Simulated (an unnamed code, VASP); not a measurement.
# Cross-check of Sb between VASP and the unnamed code, part 2 of 3

One calculation is typed for both programs; each brings its own data sets. How far apart do they land? The cell is taken from a series of runs on this material, whose earlier steps may have relaxed, scaled, displaced or heated it; both programs get it as it stands.

VASP 6.6.1 and the unnamed code.

So far: Starting point; the unnamed code: zone-centre phonons, PBE.

## Step 3: VASP: zone-centre phonons, PBE

Level of this step: PBE; plane waves and PAW (Sb) (VASP).

The same cell, functional and mesh now go to VASP, with its own data sets.

Lines of VASP's logs that name or quote its potential files are left out.

Contents of INCAR:

```
SYSTEM = Sb
PREC = Accurate
ENCUT = 500
EDIFF = 1E-08
NELM = 120
ISMEAR = 0
SIGMA = 0.01
LREAL = .FALSE.
ALGO = Normal
GGA = PE
NBANDS = 11
LORBIT = 11
LWAVE = .FALSE.
LCHARG = .FALSE.
ISIF = 2
LDIPOL = .TRUE.
IDIPOL = 3
DIPOL = 0.5 0.5 0.369
LVHAR = .TRUE.
IBRION = 8
LEPSILON = .TRUE.
LASPH = .TRUE.
GGA_COMPAT = .FALSE.
EFERMI = MIDGAP
NELMDL = -8
KPAR = 2
```

Contents of POSCAR:

```
Sb
1.0
    4.1231052764      0.0000000000      0.0000000000
   -2.0615526382      3.5707139118      0.0000000000
    0.0000000000      0.0000000000     27.0800000000
Sb
2
Direct
    0.3333333333      0.6666666667      0.3994385647
    0.6666666667      0.3333333333      0.3391138725
```

Contents of KPOINTS:

```
Automatic mesh
0
Gamma
9 9 1
0 0 0
```

PAW data sets: Sb (PBE family, release 64).

On the command line:

```sh
> mpirun -np 2 vasp_std
```

Log:

```text
[banner, memory and clock lines left out]
running    2 mpi-ranks, on    1 nodes
 distrk:  each k-point on    1 cores,    2 groups
 distr:  one band on    1 cores,    1 groups

 POSCAR found type information on POSCAR Sb
 POSCAR found :  1 types and       2 ions
 LDA part: xc-table for (Slater+PW92), standard interpolation
 POSCAR, INCAR and KPOINTS ok, starting setup
 FFT: planning ... GRIDC
 FFT: planning ... GRID_SOFT
 FFT: planning ... GRID
 WAVECAR not read
 entering main loop
       N       E                     dE             d eps       ncg     rms          rms(c)
DAV:   1     0.572617753605E+02    0.57262E+02   -0.24403E+03   264   0.537E+02
DAV:   2    -0.310332291401E+01   -0.60365E+02   -0.55465E+02   394   0.855E+01
DAV:   3    -0.810006404669E+01   -0.49967E+01   -0.49858E+01   417   0.335E+01
DAV:   4    -0.814705810062E+01   -0.46994E-01   -0.46973E-01   336   0.407E+00
DAV:   5    -0.814850935530E+01   -0.14513E-02   -0.14512E-02   362   0.823E-01
DAV:   6    -0.814857493844E+01   -0.65583E-04   -0.65583E-04   347   0.136E-01
DAV:   7    -0.814857769772E+01   -0.27593E-05   -0.27592E-05   389   0.238E-02
DAV:   8    -0.814857777247E+01   -0.74756E-07   -0.74750E-07   363   0.297E-03    0.293E+00
DAV:   9    -0.812230435457E+01    0.26273E-01   -0.12991E-02   294   0.591E-01    0.182E+00
DAV:  10    -0.810459526486E+01    0.17709E-01   -0.34354E-02   309   0.956E-01    0.101E-01
DAV:  11    -0.810455068502E+01    0.44580E-04   -0.17571E-03   333   0.222E-01    0.400E-02
DAV:  12    -0.810437630311E+01    0.17438E-03   -0.29367E-04   353   0.873E-02    0.205E-02
DAV:  13    -0.810436447688E+01    0.11826E-04   -0.48408E-05   312   0.317E-02    0.119E-02
DAV:  14    -0.810438505321E+01   -0.20576E-04   -0.33757E-05   299   0.208E-02    0.638E-03
[...]
DAV:  18    -0.810459866284E+01   -0.22343E-04   -0.11378E-06   345   0.291E-03    0.572E-04
DAV:  19    -0.810460658198E+01   -0.79191E-05   -0.27102E-07   367   0.140E-03    0.445E-04
DAV:  20    -0.810461146068E+01   -0.48787E-05   -0.12336E-07   292   0.843E-04    0.217E-04
DAV:  21    -0.810461335021E+01   -0.18895E-05   -0.41017E-08   312   0.494E-04    0.859E-05
DAV:  22    -0.810461418411E+01   -0.83391E-06   -0.20032E-08   343   0.292E-04    0.481E-05
DAV:  23    -0.810461426988E+01   -0.85768E-07   -0.31132E-10   358   0.754E-05    0.153E-05
DAV:  24    -0.810461432192E+01   -0.52035E-07    0.89233E-11   309   0.548E-05    0.685E-06
DAV:  25    -0.810461432612E+01   -0.41994E-08    0.81297E-10   230   0.120E-05
   1 F= -.81046143E+01 E0= -.81046143E+01  d E =0.000000E+00
 Linear response reoptimize wavefunctions to high precision
DAV:   1    -0.810461432814E+01   -0.20229E-08    0.79487E-10   284   0.771E-06
DAV:   2    -0.810461432811E+01    0.31832E-10    0.82043E-10   216   0.144E-06
 Linear response G [H, r] |phi>, progress :
  Direction:   1
       N       E                     dE             d eps       ncg     rms
RMM:   1    -0.489463988491E+02   -0.48946E+02    0.18944E+02   663   0.584E+01
RMM:   2    -0.457140168006E+02    0.32324E+01   -0.92214E+00   483   0.157E+01
RMM:   3    -0.458212430786E+02   -0.10723E+00   -0.29920E-01   486   0.343E+00
RMM:   4    -0.458244161077E+02   -0.31730E-02   -0.15413E-02   503   0.768E-01
RMM:   5    -0.458245501177E+02   -0.13401E-03   -0.11442E-03   505   0.205E-01
RMM:   6    -0.458245659773E+02   -0.15860E-04   -0.12996E-04   507   0.594E-02
RMM:   7    -0.458245673666E+02   -0.13893E-05   -0.15218E-05   510   0.188E-02
RMM:   8    -0.458245675105E+02   -0.14390E-06   -0.25681E-06   517   0.631E-03
RMM:   9    -0.458245675197E+02   -0.91640E-08   -0.25854E-07   523   0.221E-03
RMM:  10    -0.458245675593E+02   -0.39627E-07   -0.10447E-06   471   0.800E-04
RMM:  11    -0.458245675583E+02    0.10398E-08    0.11252E-07   399   0.313E-04
RMM:  12    -0.458245675572E+02    0.10966E-08   -0.84913E-09   351   0.140E-04
 Linear response G [H, r] |phi>, progress :
  Direction:   2
       N       E                     dE             d eps       ncg     rms
RMM:   1    -0.550038578995E+02   -0.55004E+02    0.10217E+02   634   0.564E+01
RMM:   2    -0.541877112280E+02    0.81615E+00   -0.86372E+00   477   0.149E+01
RMM:   3    -0.543088137672E+02   -0.12110E+00   -0.28230E-01   481   0.317E+00
RMM:   4    -0.543119320113E+02   -0.31182E-02   -0.12355E-02   502   0.689E-01
RMM:   5    -0.543120576256E+02   -0.12561E-03   -0.86015E-04   506   0.181E-01
RMM:   6    -0.543120703695E+02   -0.12744E-04   -0.90362E-05   514   0.510E-02
RMM:   7    -0.543120713919E+02   -0.10224E-05   -0.10114E-05   516   0.158E-02
RMM:   8    -0.543120715176E+02   -0.12570E-06   -0.18735E-06   524   0.517E-03
[...]
Linear response to external field, progress :
  Direction:   1
       N       E                     dE             d eps       ncg     rms          rms(c)
RMM:   1    -0.325234076476E+01   -0.32523E+01   -0.17184E+01  1215   0.504E+00
RMM:   2    -0.343376100566E+01   -0.18142E+00   -0.78847E-02   990   0.131E+00    0.253E+00
RMM:   3    -0.330433192858E+01    0.12943E+00   -0.79861E-02   944   0.143E+00    0.141E+00
RMM:   4    -0.344578875316E+01   -0.14146E+00   -0.10351E-01   921   0.175E+00    0.212E-01
RMM:   5    -0.349324925606E+01   -0.47461E-01   -0.65650E-03   966   0.508E-01    0.430E-02
[...]
dielectric tensor                  component  2 :    -0.632     3.907    -0.000
 Linear response to external field, progress :
  Direction:   3
       N       E                     dE             d eps       ncg     rms          rms(c)
RMM:   1    -0.123494915196E+01   -0.12349E+01   -0.29139E+00   561   0.401E+00
RMM:   2    -0.130377602296E+01   -0.68827E-01   -0.40363E-02   487   0.105E+00    0.250E+00
RMM:   3    -0.296919843812E+00    0.10069E+01   -0.14260E+00   439   0.338E+00    0.122E+00
RMM:   4    -0.208132163536E+00    0.88788E-01   -0.76196E-02   419   0.114E+00    0.426E-01
RMM:   5    -0.177098073412E+00    0.31034E-01   -0.43523E-02   460   0.831E-01    0.144E-01
RMM:   6    -0.172865852704E+00    0.42322E-02   -0.17223E-03   489   0.183E-01    0.157E-01
RMM:   7    -0.165171100279E+00    0.76948E-02   -0.25054E-03   501   0.225E-01    0.882E-02
RMM:   8    -0.164071203503E+00    0.10999E-02   -0.28080E-04   484   0.585E-02    0.514E-02
RMM:   9    -0.162621786964E+00    0.14494E-02   -0.92551E-04   474   0.822E-02    0.200E-02
RMM:  10    -0.162585867899E+00    0.35919E-04   -0.73189E-05   495   0.225E-02    0.220E-02
RMM:  11    -0.163226761949E+00   -0.64089E-03   -0.29598E-04   500   0.417E-02    0.203E-02
RMM:  12    -0.163272937369E+00   -0.46175E-04   -0.11613E-05   487   0.938E-03    0.933E-03
RMM:  13    -0.163615560390E+00   -0.34262E-03   -0.43725E-05   526   0.144E-02    0.115E-02
RMM:  14    -0.163679436747E+00   -0.63876E-04   -0.16654E-06   496   0.427E-03    0.505E-03
RMM:  15    -0.163739174485E+00   -0.59738E-04   -0.70047E-07   514   0.367E-03    0.248E-03
RMM:  16    -0.163747037846E+00   -0.78634E-05   -0.24347E-07   491   0.106E-03    0.205E-03
RMM:  17    -0.163741326085E+00    0.57118E-05   -0.37519E-07   508   0.912E-04    0.641E-04
RMM:  18    -0.163734336016E+00    0.69901E-05   -0.17311E-07   480   0.201E-04    0.588E-04
RMM:  19    -0.163718184919E+00    0.16151E-04   -0.71872E-08   485   0.270E-04    0.266E-04
RMM:  20    -0.163709292415E+00    0.88925E-05   -0.22055E-07   405   0.866E-05    0.164E-04
RMM:  21    -0.163699810460E+00    0.94820E-05   -0.93181E-08   434   0.114E-04    0.388E-05
RMM:  22    -0.163698204789E+00    0.16057E-05   -0.11657E-07   313   0.417E-05    0.121E-05
RMM:  23    -0.163697602213E+00    0.60258E-06    0.18241E-09   299   0.399E-05    0.226E-06
 change of polarisation eV/A/(eV/A) component  3 :    -0.031    -0.001     0.368
 dielectric tensor                  component  3 :    -0.014    -0.001     1.167
 Linear response DOF=           2
 Linear response progress:
  Degree of freedom:   1/  2
       N       E                     dE             d eps       ncg     rms          rms(c)
RMM:   1    -0.237060103965E-01   -0.23706E-01    0.22002E-02  1919   0.112E+00
RMM:   2    -0.232063413891E-01    0.49967E-03   -0.19696E-03  1452   0.240E-01    0.475E-02
RMM:   3    -0.231529978907E-01    0.53343E-04   -0.97791E-05  1422   0.536E-02    0.267E-02
RMM:   4    -0.231215319622E-01    0.31466E-04   -0.18213E-05  1529   0.228E-02    0.466E-03
RMM:   5    -0.231161375538E-01    0.53944E-05    0.15193E-06  1572   0.687E-03    0.162E-03
RMM:   6    -0.231127251889E-01    0.34124E-05    0.15292E-06  1617   0.214E-03    0.376E-04
RMM:   7    -0.231121246873E-01    0.60050E-06    0.47368E-07  1679   0.644E-04    0.165E-04
RMM:   8    -0.231117882594E-01    0.33643E-06    0.10673E-08  1653   0.269E-04    0.234E-05
RMM:   9    -0.231118050164E-01   -0.16757E-07    0.14949E-08  1727   0.810E-05    0.123E-05
RMM:  10    -0.231118461318E-01   -0.41115E-07    0.16160E-08  1650   0.393E-05    0.287E-06
RMM:  11    -0.231118470947E-01   -0.96292E-09    0.56003E-09  1754   0.134E-05    0.107E-06
 first order change of Fermi-energy  -0.96181E+00
 force on displaced ion       1 direction 1 :  -5.804  -0.003  -0.000
 Born effective charge ion    1 direction 1 :  -0.093  -0.001  -0.000
 Linear response progress:
  Degree of freedom:   2/  2
       N       E                     dE             d eps       ncg     rms          rms(c)
RMM:   1    -0.400738174140E-01   -0.40074E-01    0.11832E-02   541   0.104E+00
RMM:   2    -0.392770674363E-01    0.79675E-03   -0.15248E-03   486   0.232E-01    0.125E-01
RMM:   3    -0.374804045147E-01    0.17967E-02   -0.30110E-03   489   0.174E-01    0.737E-02
RMM:   4    -0.371640299667E-01    0.31637E-03   -0.16527E-04   467   0.591E-02    0.370E-02
RMM:   5    -0.370785997727E-01    0.85430E-04   -0.15809E-04   490   0.538E-02    0.112E-02
RMM:   6    -0.371222717908E-01   -0.43672E-04   -0.40144E-06   499   0.112E-02    0.962E-03
RMM:   7    -0.372442931698E-01   -0.12202E-03   -0.81068E-06   504   0.122E-02    0.477E-03
RMM:   8    -0.372308972614E-01    0.13396E-04   -0.26989E-07   495   0.272E-03    0.196E-03
RMM:   9    -0.372679400411E-01   -0.37043E-04   -0.28915E-06   492   0.473E-03    0.682E-04
RMM:  10    -0.372725311933E-01   -0.45912E-05   -0.19563E-07   509   0.121E-03    0.479E-04
RMM:  11    -0.372748740538E-01   -0.23429E-05   -0.86771E-07   495   0.207E-03    0.397E-04
RMM:  12    -0.372742812631E-01    0.59279E-06   -0.47269E-08   513   0.507E-04    0.251E-04
RMM:  13    -0.372719815332E-01    0.22997E-05   -0.19391E-07   529   0.792E-04    0.160E-04
RMM:  14    -0.372714127275E-01    0.56881E-06   -0.14313E-08   518   0.214E-04    0.162E-04
RMM:  15    -0.372702325977E-01    0.11801E-05   -0.33093E-08   525   0.310E-04    0.679E-05
RMM:  16    -0.372702697537E-01   -0.37156E-07   -0.13357E-09   496   0.617E-05    0.250E-05
RMM:  17    -0.372703511637E-01   -0.81410E-07   -0.15257E-09   509   0.752E-05    0.914E-06
RMM:  18    -0.372705833599E-01   -0.23220E-06    0.95334E-11   512   0.297E-05    0.380E-06
RMM:  19    -0.372707574106E-01   -0.17405E-06   -0.31821E-10   521   0.200E-05    0.844E-06
RMM:  20    -0.372709761447E-01   -0.21873E-06    0.33281E-11   507   0.116E-05    0.178E-06
RMM:  21    -0.372710382298E-01   -0.62085E-07    0.39646E-10   467   0.389E-06    0.212E-06
RMM:  22    -0.372710941776E-01   -0.55948E-07   -0.14165E-10   446   0.365E-06    0.492E-07
RMM:  23    -0.372711103247E-01   -0.16147E-07   -0.40791E-11   377   0.148E-06    0.522E-07
RMM:  24    -0.372711114362E-01   -0.11116E-08    0.31111E-10   376   0.157E-06    0.121E-07
 first order change of Fermi-energy   0.21717E+01
 force on displaced ion       1 direction 3 :  -0.000  -0.000  -9.125
 Born effective charge ion    1 direction 3 :   0.000   0.000   0.835
 Born effective charges drift removed
 Linear response finished
```

## Rerun: the dipole correction in a response run

The input of VASP's phonon run in step 3 combines linear response (IBRION = 8) with the dipole correction (LDIPOL). VASP doesn't warn of that, but in this version the combination can spoil the modes that move atoms along the normal.

The rerun leaves the dipole correction out. Changes to INCAR:

```diff
-LDIPOL = .TRUE.
-IDIPOL = 3
-DIPOL = 0.5 0.5 0.369
-LVHAR = .TRUE.
-KPAR = 2
+KPAR = 4
```

KPAR shares the k points among the ranks. The runs of the test:

| run | LDIPOL | ε∞ xx | ε∞ zz |
| --- | --- | --- | --- |
| first run | on | 3.907 | 1.167 |
| rerun | off | 3.907 | 1.201 |
| finite displacements | on | none | none |

The modes in cm⁻¹, with imaginary ones negative and each column sorted, so that a row need not be the same vibration throughout:

| no. | first run | rerun | finite displacements |
| --- | --- | --- | --- |
| 1 | 0.0 | 0.0 | 0.0 |
| 2 | 0.0 | 0.0 | 0.0 |
| 3 | 0.0 | 0.0 | 0.0 |
| 4 | 161.0 | 161.0 | 160.8 |
| 5 | 161.0 | 161.0 | 160.8 |
| 6 | 201.9 | 201.8 | 201.8 |

Finite displacements (IBRION = 6) are an independent check, and do work with the dipole correction. Row by row, the rerun and that check differ by at most 0.3 cm⁻¹. The two values of ε∞ zz fit that account: referred to the field in the vacuum, the rerun's ε becomes 2 - 1/ε = 1.167. Differences are taken before rounding. The first run was on 2 MPI ranks of AMD EPYC 7R43 (Zen 3), shared host. The new runs used another build of VASP 6.6.1, on 4 MPI ranks of AMD EPYC (Zen 4) in a virtual machine, shared host.

Row by row, the first run and the rerun differ by at most 0.2 cm⁻¹. ε∞ zz goes from 1.167 to 1.201 (+2.9 %). These values supersede the first ones. Other numbers and conclusions above still rest on the first settings, and may be off too.

(Part 2 of 3 ends here.)

[Lines on the potential files, build, host, timing and source positions are cut from VASP's logs without a mark.]

[Logs are printed without paths, hosts, clocks, repeated set-up lines and the standing remarks that a program may print on its own settings, such as how far it seeks lower states.]

[Hosts, paths, dates, database ids (printed as entryN), source tags and the programs' standing remarks are cut or masked in the printed files.]

[VASP runs that did not converge can be left out without a line of their own.]
